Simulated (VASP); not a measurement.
# Fe: relaxation of shape and atoms at fixed volume with PBEsol

The system is Fe.

```
CELL_PARAMETERS angstrom
2.35280 0.00000 0.00000
-1.17640 2.03758 0.00000
0.00000 0.00000 7.45164
ATOMIC_POSITIONS crystal
Fe 0.33333 0.66667 0.12500
Fe 0.66667 0.33333 0.37500
Fe 0.33333 0.66667 0.62500
Fe 0.66667 0.33333 0.87500
```

This isn't the form of Fe at room conditions, which is bcc.

| Quantity | Value |
| --- | --- |
| Program | VASP 6.6.1 |
| Task | relaxation of shape and atoms at fixed volume |
| Functional | PBEsol |
| Potentials or basis | VASP PAW PBE potentials, release 64 (Fe) |
| Cutoff | 600 eV |
| k mesh | 21 × 21 × 6 |
| Occupations | gaussian, width 0.1 eV |
| Spin | no spin polarisation |
| Dipole correction | no |
| Further INCAR settings | ALGO = Normal; EDIFF = 1e-07; IBRION = 2; EDIFFG = -0.01; NSW = 50; ISIF = 4 |

```json
{
  "Pressure after relaxing": "37.1 GPa"
}
```

Stress tensor (GPa, compression positive):
```
37.05  0.00  0.00
 0.00 37.05  0.00
 0.00  0.00 37.29
```

Final structure:
```yaml
crystal:
  lattice:
    - [2.35280, 0.00000, 0.00000]
    - [-1.17640, 2.03758, 0.00000]
    - [0.00000, 0.00000, 7.45164]
  atoms:
    - { symbol: Fe, position: [0.33333, 0.66667, 0.12500] }
    - { symbol: Fe, position: [0.66667, 0.33333, 0.37500] }
    - { symbol: Fe, position: [0.33333, 0.66667, 0.62500] }
    - { symbol: Fe, position: [0.66667, 0.33333, 0.87500] }
```

Levels at points of the mesh, in eV from the Fermi level:
```
           k point  band 12  band 13  band 14  band 15  band 16  band 17  band 18  band 19  band 20
(0.00, 0.00, 0.00)    -2.02    -1.87    -1.45    -1.45    -1.01    -1.01     0.40     0.40     0.40
(0.00, 0.00, 0.50)    -1.73    -1.73    -1.73    -1.19    -1.19    -0.43    -0.43    -0.43    -0.43
```

Run time: 4.8 min on 1 thread of Oxide Virtual Turin-like Processor, on a shared host, peak memory 0.23 GiB.

Caveat: the highest band isn't always empty, so the run may have too few bands; the PAW data sets were made with another functional, which shifts forces and pressure a little; the run has no spin polarisation. Spin polarisation is off, so any magnetic state and its effect on volume and gap are missing.

A closer look at the VASP input:

There is a warning in the output of the VASP run above:

```
Your highest band is occupied at some k-points! Unless you are
performing a calculation for an insulator or semiconductor, without
unoccupied bands, you have included TOO FEW BANDS!! Please increase
the parameter NBANDS in file INCAR to ensure that the highest band
is unoccupied at all k-points. It is always recommended to include
a few unoccupied bands to accelerate the convergence of
molecular-dynamics runs (even for insulators or semiconductors),
since the presence of unoccupied bands improves wavefunction
prediction and helps to suppress 'band-crossings'.
```

With 20 bands the highest one wasn't always empty. A run without an empty band can't tell whether further states should be occupied, and if they should, its results are off.

The run was repeated with this line in the INCAR, all else as before:

```
NBANDS = 28
```

The warning no longer appears.

|  | first run | second run |
| --- | --- | --- |
| relaxed length of the first cell vector (Å) | 2.353 | 2.353 |
| relaxed length of the third cell vector (Å) | 7.452 | 7.452 |

Neither relaxation moved away from the input cell, so their agreement says little.

Both runs used VASP 6.6.1, the later one in a build with local bug fixes. The second took 138 s on one core of an Intel Xeon Platinum 8259CL, on a shared host.

The run was launched with:

```sh
cat potpaw_PBE.64/Fe/POTCAR > POTCAR
mpirun -np 1 vasp_std > vasp.out
```
